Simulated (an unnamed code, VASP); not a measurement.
# Cross-check of GaSe between VASP and the unnamed code, part 2 of 2

One calculation is typed for both programs; each brings its own data sets. How far apart do they land? The cell is taken from a series of runs on this material, whose earlier steps may have relaxed, scaled, displaced or heated it; both programs get it as it stands.

VASP 6.6.1 and the unnamed code.

So far: The starting structure; VASP: dielectric response, PBEsol.

### Step 3. The unnamed code: dielectric response, PBEsol

Level of this step: the unnamed code beside VASP: Kohn-Sham DFT, plane waves, PBEsol (unnamed code).

The unnamed code runs on its PAW soft_1 files.

The same cell, functional and mesh now go to the unnamed code, which takes its cutoff from its data sets.

File input.yaml:

```yaml
crystal:
  lattice:
    - [3.7474215698, 0.0, 0.0]
    - [-1.8737107849, 3.2453622781, 0.0]
    - [0.0, 0.0, 16.3576524482]
  atoms:
    - { symbol: Ga, position: [0.3333333333, 0.6666666667, 0.1756610651] }
    - { symbol: Ga, position: [0.6666666667, 0.3333333333, 0.6756610651] }
    - { symbol: Ga, position: [0.3333333333, 0.6666666667, 0.3243389349] }
    - { symbol: Ga, position: [0.6666666667, 0.3333333333, 0.8243389349] }
    - { symbol: Se, position: [0.3333333333, 0.6666666667, 0.6040224613] }
    - { symbol: Se, position: [0.6666666667, 0.3333333333, 0.1040224613] }
    - { symbol: Se, position: [0.3333333333, 0.6666666667, 0.8959775387] }
    - { symbol: Se, position: [0.6666666667, 0.3333333333, 0.3959775387] }
kpoints:
  mp_grid: { grid: [7, 7, 2] }
scf:
  occupations: { method: fixed }
hamiltonian:
  xc: pbesol
  pseudopotentials: { kind: paw, paw: { folder: soft_1 }, xc_functional: pbe }
dielectric: {}
```

On the command line:

```console
> dft run input.yaml --threads 8 --pin off --max-ram 16384MiB --backend cpu --events-out ev --progress --plain --runs-dir out
```

Numbers of over 12 decimals in the logs are rounded to 6 here.

Log:

```text
Engine: dft, aarch64-unknown-linux-gnu
Pseudopotentials: kind: paw
Pseudopotential: Ga, paw, valence charge 13, recommended cutoff 420 eV (normal), soft_1/Ga.paw
Pseudopotential: Se, paw, valence charge 16, recommended cutoff 420 eV (normal), soft_1/Se.paw
Functional definition: PBEsol
  exchange = pbesol_x
  correlation = pbesol_c
Crystal: 8 atoms, lattice volume = 198.938 Å³
Basis set: ecut = 420 eV, 3883 PW (Γ), exchange–correlation on 54×54×240 points (8 copies of the dense FFT grid, shifted against one another)
Bands: 70, of which v1, the nominal top of the filled ones, is band 58 counted from 1 (57 counted from 0)
Symmetry: 24 space group operations
k-points: 32 of 98 (irreducible under 2 space group operations, time reversal used)
Non-local potential: Ga, projectors of the file, l = 0: 2, l = 1: 2, l = 2: 3, l = 3: 1
Non-local potential: Se, projectors of the file, l = 0: 2, l = 1: 2, l = 2: 3, l = 3: 1
PAW form: soft (Blöchl's): semilocal exchange-correlation on the pseudo side does not see the compensation charge
PAW frozen core: Ga, regenerated for the run's functional, and the local potential with it (the file was generated under x = pbe(κ = 0.804, μ = 0.219515), c = pbe(β = 0.066725))
PAW frozen core: Se, regenerated for the run's functional, and the local potential with it (the file was generated under x = pbe(κ = 0.804, μ = 0.219515), c = pbe(β = 0.066725))
PAW one-centre angular grid: Ga, 590 points (default); XC on 64 Gauss nodes
PAW one-centre angular grid: Se, 590 points (default); XC on 64 Gauss nodes
Initial density: superposition of atomic densities (chi_scale 0.1, normalization cell, long waves kept (reshape's long-wave potential 0.74 eV rms))
Initial wavefunctions: pseudopotential atomic-orbital guess
Functional: x = pbesol(κ = 0.804, μ = 0.123457), c = pbesol(β = 0.046)
SCF iter   1: F=—  HF=-36680.367383 eV  |F-HF|=—  |Δ(HF+E_count)|=         —  Δρ=6.59e-2  dr2=3.21e1  ethr=3.10e-3  ⟨swp⟩=4.9  Hψ=6914  notcnv=0  defer=308
preconditioner: auto → Resta (q_TF=auto, 2.494 Å⁻¹)  ε∞=3.1  [insulator: Δε(μ)=0.814 eV  Ē_g=15.798 eV  n_scr=66 (ndim 8)  ℏωp=23.0 eV  f_vac=0.064  ε∞_Penn≈3.1]
SCF iter   2: F=—  HF=-36674.649479 eV  |F-HF|=—  |Δ(HF+E_count)|=    5.72e0  Δρ=2.45e-2  dr2=8.77e-1  ethr=3.10e-3  ⟨swp⟩=4.1  Hψ=4181  notcnv=0  defer=297
SCF iter   3: F=—  HF=-36674.236954 eV  |F-HF|=—  |Δ(HF+E_count)|=   4.13e-1  Δρ=1.55e-2  dr2=3.08e-1  ethr=7.56e-4  ⟨swp⟩=2.0  Hψ=3889  notcnv=0  defer=303
SCF iter   4: F=—  HF=-36674.151946 eV  |F-HF|=—  |Δ(HF+E_count)|=   8.50e-2  Δρ=3.90e-3  dr2=3.50e-2  ethr=2.65e-4  ⟨swp⟩=2.0  Hψ=3297  notcnv=0  defer=301
SCF iter   5: F=—  HF=-36674.130096 eV  |F-HF|=—  |Δ(HF+E_count)|=   2.18e-2  Δρ=1.29e-3  dr2=4.98e-3  ethr=3.01e-5  ⟨swp⟩=2.0  Hψ=3278  notcnv=0  defer=320
SCF iter   6: F=—  HF=-36674.132406 eV  |F-HF|=—  |Δ(HF+E_count)|=   2.31e-3  Δρ=6.23e-4  dr2=6.28e-4  ethr=4.29e-6  ⟨swp⟩=2.0  Hψ=3918  notcnv=0  defer=320
SCF iter   7: F=—  HF=-36674.132469 eV  |F-HF|=—  |Δ(HF+E_count)|=   6.30e-5  Δρ=1.47e-4  dr2=8.82e-5  ethr=5.42e-7  ⟨swp⟩=2.0  Hψ=3918  notcnv=0  defer=320
SCF iter   8: F=—  HF=-36674.132573 eV  |F-HF|=—  |Δ(HF+E_count)|=   1.05e-4  Δρ=5.11e-5  dr2=1.40e-5  ethr=7.60e-8  ⟨swp⟩=2.2  Hψ=3213  notcnv=0  defer=244
SCF iter   9: F=—  HF=-36674.132579 eV  |F-HF|=—  |Δ(HF+E_count)|=   5.49e-6  Δρ=1.33e-5  dr2=8.39e-7  ethr=1.21e-8  ⟨swp⟩=2.0  Hψ=2410  notcnv=0  defer=242
SCF iter  10: F=—  HF=-36674.132591 eV  |F-HF|=—  |Δ(HF+E_count)|=   1.21e-5  Δρ=2.28e-6  dr2=1.65e-8  ethr=7.23e-10  ⟨swp⟩=2.0  Hψ=2636  notcnv=0  defer=242
SCF iter  11: F=—  HF=-36674.132591 eV  |F-HF|=—  |Δ(HF+E_count)|=   4.66e-8  Δρ=4.93e-7  dr2=1.10e-9  ethr=1.43e-11  ⟨swp⟩=2.0  Hψ=2647  notcnv=0  defer=242
SCF iter  12: F=-36674.132591 eV  HF=-36674.132591 eV  |F-HF|=2.91e-11  |Δ(HF+E_count)|=   2.10e-9  Δρ=1.57e-7  dr2=5.44e-11  ethr=1.00e-12  ⟨swp⟩=11.1  Hψ=10122  notcnv=0
SCF 1 converged in 12 iterations: F = -36674.132591 eV  dr2 = 5.44e-11
  greatest PAW one-centre occupation: 1.000 electrons in one spin orbital (limit 2), on the Se atom at site 7 (counted from 0), in its partial waves of l = 2
NSCF: frozen V_eff on 6 k-points
DFPT response loops at Γ: preconditioner auto → Resta (q_TF=auto, 2.494 Å⁻¹)  ε∞=7.6 (no band partly filled); β = 1.00, the filter's whole step (`scf.mixing.beta` (0.50) is not read by the response loops at its default; to damp them type it under 1.00, their step now; it binds the ground state too); Broyden in place of MSR1
── the response to a field inside a basis, on 14×14×4 k-points: an SCF that follows is theirs, and a resumed run solves both again ──
Bands: 59, of which v1, the nominal top of the filled ones, is band 58 counted from 1 (57 counted from 0)
k-points: 112 of 784 (irreducible under 8 space group operations)
Initial density: handed on by an earlier stage of this run
Initial wavefunctions: pseudopotential atomic-orbital guess (no wavefunctions were taken with the density)
Eigensolver: Dense (112 Hₖ)
SCF iter   1: F=—  HF=-36673.880329 eV  |F-HF|=—  |Δ(HF+E_count)|=         —  Δρ=4.74e-4  dr2=2.22e-4  ethr=1.00e-1
preconditioner: auto → Resta (q_TF=auto, 2.494 Å⁻¹)  ε∞=4.4  [insulator: Δε(μ)=1.309 eV  Ē_g=12.531 eV  n_scr=66 (ndim 8)  ℏωp=23.0 eV  f_vac=0.111  ε∞_Penn≈4.4]
SCF iter   2: F=—  HF=-36673.880325 eV  |F-HF|=—  |Δ(HF+E_count)|=   4.58e-6  Δρ=2.33e-4  dr2=5.82e-5  ethr=1.92e-7
SCF iter   3: F=—  HF=-36673.880340 eV  |F-HF|=—  |Δ(HF+E_count)|=   1.50e-5  Δρ=1.16e-4  dr2=1.79e-5  ethr=5.02e-8
SCF iter   4: F=—  HF=-36673.880346 eV  |F-HF|=—  |Δ(HF+E_count)|=   5.94e-6  Δρ=1.88e-5  dr2=1.02e-6  ethr=1.55e-8
SCF iter   5: F=-36673.880346 eV  HF=-36673.880346 eV  |F-HF|=3.09e-8  |Δ(HF+E_count)|=   7.04e-7  Δρ=3.71e-6  dr2=4.34e-8  ethr=8.80e-10
SCF 1 converged in 5 iterations: F = -36673.880346 eV  dr2 = 4.34e-8
  greatest PAW one-centre occupation: 1.000 electrons in one spin orbital (limit 2), on the Se atom at site 6 (counted from 0), in its partial waves of l = 2
DFPT response loops at Γ: preconditioner auto → Resta (q_TF=auto, 2.494 Å⁻¹)  ε∞=6.8 (no band partly filled); β = 1.00, the filter's whole step (`scf.mixing.beta` (0.50) is not read by the response loops at its default; to damp them type it under 1.00, their step now; it binds the ground state too); Broyden in place of MSR1
SCF converged after 12 iterations
Free energy (F): -36674.132591 eV
Harris-Foulkes:  -36674.132591 eV  (|F-HF|=2.91e-11)
Internal energy: -36674.132591 eV  (E = F + TS)
E sigma→0 (E₀):  -36674.132591 eV
Fermi energy:    6.719710 eV
--- Per-component energies (eV) ---
  E_band       = -1925.562282
  E_kinetic    = 889.846439
  E_local      = -18066.800371  (includes V_loc(G=0)·N_el)
  E_nonlocal   = -1781.574614
  E_hartree    = 9998.627659
  E_xc         = -588.977543
  E_vxc        = -584.518193  (∫ρ·V_xc dr)
  E_paw        = -16150.373727  (= ΣΔE_a)
  E_vpaw       = -2379.768887  (= ΣTr[D̂ρ^β])
  E_aug_tail   = -0.002266  (compensation charges beyond the density's cutoff)
  E_ewald      = -10982.363892
  E_core_change = 7.485724  (= ΣΔE_core)
  E_smearing   = -0.000000  (= −TS)
  E_closure    = -0.000000  (closes the sum)
  Σ components = -36674.132591   (vs F -36674.132591, Δ=0.00e0)
--- Band table (eV; the first three rows and the last of 32) ---
  k-point 0: bands = [... 54 lower, 5.5686, 5.6590, 5.6590, 6.7197, 7.7553, 8.6360, 8.9831, 9.0648, ... 8 higher]
  k-point 1: bands = [... 54 lower, 5.6273, 5.6273, 5.9272, 5.9272, 8.3184, 8.3184, 9.0188, 9.0188, ... 8 higher]
  k-point 2: bands = [... 54 lower, 5.2645, 5.3785, 5.6325, 6.5563, 8.9086, 9.3621, 9.4500, 9.6667, ... 8 higher]
  k-point 31: bands = [... 54 lower, 4.2951, 4.2951, 5.3316, 5.3316, 9.0354, 9.0354, 9.3084, 9.3084, ... 8 higher]
--- Dielectric response (ions clamped): 3 representative field directions + reference, inside a basis on a mesh of 784 k-points (Σ response iterations 21) ---
  ε∞ (high-frequency dielectric tensor):
        8.207770     0.000000     0.000000
        0.000000     8.207770    -0.000000
        0.000000    -0.000000     6.099976
  Born effective charges Z* (e; rows j = field, columns β = displacement):
    site 0:
         2.20185    0.00000   -0.00000
         0.00000    2.20185   -0.00000
        -0.00000   -0.00000    0.81567
    site 1:
         2.20185   -0.00000   -0.00000
        -0.00000    2.20185    0.00000
        -0.00000    0.00000    0.81567
    site 2:
         2.20185   -0.00000   -0.00000
         0.00000    2.20185    0.00000
         0.00000   -0.00000    0.81567
    site 3:
         2.20185   -0.00000   -0.00000
         0.00000    2.20185   -0.00000
         0.00000   -0.00000    0.81567
    site 4:
        -2.20185   -0.00000   -0.00000
         0.00000   -2.20185    0.00000
        -0.00000    0.00000   -0.81567
    site 5:
        -2.20185    0.00000    0.00000
         0.00000   -2.20185   -0.00000
         0.00000   -0.00000   -0.81567
    site 6:
        -2.20185    0.00000    0.00000
         0.00000   -2.20185   -0.00000
         0.00000   -0.00000   -0.81567
    site 7:
        -2.20185    0.00000   -0.00000
        -0.00000   -2.20185    0.00000
        -0.00000    0.00000   -0.81567
  Z* charge neutrality: 2.464e-2 e pre-enforcement
  solved inside a basis spanned on kpoints, on 14×14×4 k-points, its susceptibility summed on 24×24×6: ε∞ is read to err by 4.5e-2, Z* by 2.6e-2 e (field_mesh: kpoints solves on kpoints); Z* is corrected for what the basis lacks
```

Elapsed: 2.9 min, on 8 threads of Arm Neoverse V1, shared host; peak memory 3.2 GiB.

In the SCF lines HF is the Harris–Foulkes energy and dr2 the Hartree energy of the density residual, in eV; the loop may stop once dr2 is under the threshold and the program's other checks hold. Hψ counts applications of the Hamiltonian.

### Step 4. Comparison

Known differences besides the potentials themselves: fixed occupations in the unnamed code, narrow Gaussian smearing in VASP; VASP's response is taken on the typed mesh, the unnamed code refines its own for the field response alone; the data sets hold 116 valence electrons in the unnamed code (on its PAW soft_1 files) and 76 in VASP; the cutoff is 420 eV in the unnamed code and 400 eV in VASP; the unnamed code makes its cores anew for this functional, VASP keeps those of its PBE data sets. Total energies have different zeros and are not compared.

Compared:

```csv
quantity,unnamed code,VASP,difference
ε∞ xx,8.21,8.68,-5.44 %
ε∞ yy,8.21,8.68,-5.44 %
ε∞ zz,6.10,6.73,-9.35 %
```

### Step 5. Results

| Item | Value |
| --- | --- |
| difference in ε∞ zz (dielectric response, PBEsol) | -9.3 % |

In words: The difference in ε∞ zz is -9.3 % (dielectric response, PBEsol), beyond the 5 % picked in this series as the mark of a large difference. The data sets hold unlike numbers of valence electrons (116 in the unnamed code and 76 in VASP), so part of the differences may come from the potentials. What causes the difference of the dielectric response, PBEsol pair stays open here. How closely two codes agree says nothing of how well the functional describes the real material.

### A fault in the set-up: too coarse a k mesh for the dielectric tensor

The run discussed here is from an earlier part, so its input isn't shown above.

The dielectric tensor of VASP's dielectric run of GaSe at PBEsol comes from a 7×7×2 mesh. It converges far more slowly with the k mesh than the energy does, because the transitions with the least energy weigh most and often lie in a small part of the zone. VASP doesn't warn of that, so only denser meshes can show it.

The rerun has a denser mesh. Changes to INCAR:

```diff
-KPAR = 2
+KPAR = 4
```

KPOINTS:

```
Automatic mesh
0
Gamma
14 14 4
0 0 0
```

KPAR shares the k points among the ranks and VASP rounds the bands to 48 for these ranks. The runs side by side:

| run | k mesh | ε∞ xx | ε∞ zz |
| --- | --- | --- | --- |
| first run | 7×7×2 | 8.680 | 6.729 |
| the same again | 7×7×2 | 8.680 | 6.729 |
| test | 11×11×3 | 8.242 | 6.200 |
| rerun | 14×14×4 | 8.211 | 6.126 |

The series hasn't fully settled: in its last step ε∞ zz goes from 6.200 to 6.126 (-1.2 %), so the rerun is still uncertain by at least that much. The first run was on 2 MPI ranks of Intel Xeon Platinum 8488C (Sapphire Rapids), shared host. The new runs used another build of VASP 6.6.1, on 32 MPI ranks of AMD EPYC (Zen 4) in a virtual machine, shared host.

ε∞ xx goes from 8.680 to 8.211 (-5.4 %) and ε∞ zz goes from 6.729 to 6.126 (-9.0 %). The new values replace the first ones. The other numbers above are still those of the first settings.

Beside the unnamed code, whose run is unchanged and keeps its own mesh (differences are the unnamed code less VASP):

| quantity | unnamed code | VASP, first | VASP, rerun | difference, first | difference, rerun |
| --- | --- | --- | --- | --- | --- |
| ε∞ xx | 8.208 | 8.680 | 8.211 | -0.472 | -0.003 |
| ε∞ zz | 6.100 | 6.729 | 6.126 | -0.629 | -0.026 |

The rerun lies closer to the unnamed code in every row, so VASP's set-up was at least part of the first difference there.

[Lines on the potential files, build, host, timing and source positions are cut from VASP's logs without a mark.]

[Logs are printed without paths, hosts, clocks, repeated set-up lines and the standing remarks that a program may print on its own settings, such as how far it seeks lower states.]

[Hosts, paths, dates, database ids (printed as entryN), source tags and the programs' standing remarks are cut or masked in the printed files.]

[VASP runs that did not converge can be left out without a line of their own.]
